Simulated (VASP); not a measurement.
Input of a VASP 6.6.1 run:

Contents of INCAR:

```
SYSTEM = Si3Ge
PREC     = Normal         ! precision mode
ENCUT    = 520            ! plane-wave cutoff, eV
EDIFF    = 1E-5           ! SCF threshold, eV
ISMEAR   = 0              ! smearing method
SIGMA    = 0.15           ! smearing width, eV
LREAL    = Auto         
LASPH    = .TRUE.         ! aspherical terms in the spheres
NELM     = 80             ! most SCF steps
ALGO     = Fast           ! electronic algorithm
ISIF     = 2              ! what is computed and relaxed
LWAVE    = .FALSE.        ! write WAVECAR
LCHARG   = .FALSE.        ! write CHGCAR
GGA      = PE             ! functional
NBANDS   = 36             ! bands
```

The input KPOINTS:

```
Automatic mesh
0
G
  6 6 6
  0 0 0
```

POSCAR

```
Si3Ge
1.0
   -2.7657700000      2.7657700000      5.5308800000
    2.7657700000     -2.7657700000      5.5308800000
    2.7657700000      2.7657700000     -5.5308800000
Si Ge
6 2
Direct
    0.5000000000      0.5000000000      0.0000000000
    0.6168780000      0.6250000000      0.4918780000
    0.1331220000      0.1250000000      0.5081220000
    0.2500000000      0.7500000000      0.5000000000
    0.8750000000      0.3831220000      0.0081220000
    0.3750000000      0.8668780000      0.9918780000
    0.0000000000      0.0000000000      0.0000000000
    0.7500000000      0.2500000000      0.5000000000
```

Potentials or basis: VASP PAW PBE potentials, release 64 (Si, Ge_d).

The run is started by

```sh
$ cat potpaw_PBE.64/Si/POTCAR potpaw_PBE.64/Ge_d/POTCAR > POTCAR
$ mpirun -np 1 vasp_std > vasp.out
```

Question: Predict the band gap on the k mesh.

Answer: 0.59 eV, indirect (least direct gap 0.67 eV).

Question: Predict the largest force.

Answer: 0.011 eV/Å.

Forces on the atoms (eV/Å):
```
Si   0.000  0.000  0.000
Si   0.000 -0.011  0.000
Si   0.000  0.011  0.000
Si   0.000  0.000  0.000
Si   0.011  0.000  0.000
Si  -0.011  0.000  0.000
Ge   0.000  0.000  0.000
Ge   0.000  0.000  0.000
```

A k mesh can miss the band edges. As with any semilocal functional, this PBE gap is likely too small.

Timing: the PBE single point behind this (8 atoms in its input) took 4.1 min of wall time on one MPI rank of Intel Xeon Platinum 8375C (Ice Lake). The host was shared with other jobs.

A closer look at the VASP input:

The output of the VASP run above holds a warning:

```
You have a (more or less) 'small supercell' and for smaller cells
it is recommended to use the reciprocal-space projection scheme!
The real-space optimization is not efficient for small cells and it
is also less accurate ...
Therefore, set LREAL=.FALSE. in the INCAR file.
```

LREAL = Auto evaluates the projectors on a real-space grid. That approximation is meant to save time in large cells, and LREAL = .FALSE. avoids its error.

The run was repeated with this line in the INCAR, all else as before:

```
LREAL = .FALSE.
```

The warning no longer appears.

|  | first run | second run |
| --- | --- | --- |
| gap on the k mesh (eV) | 0.59 | 0.59 |
| largest force on an atom (eV/Å) | 0.011 | 0.004 |

Here the changes are small in absolute terms, which could only be known by checking.

Both runs used VASP 6.6.1, the later one in a build with local bug fixes. The second took 62 s on one core of an Intel Xeon 6975P-C, on a shared host.
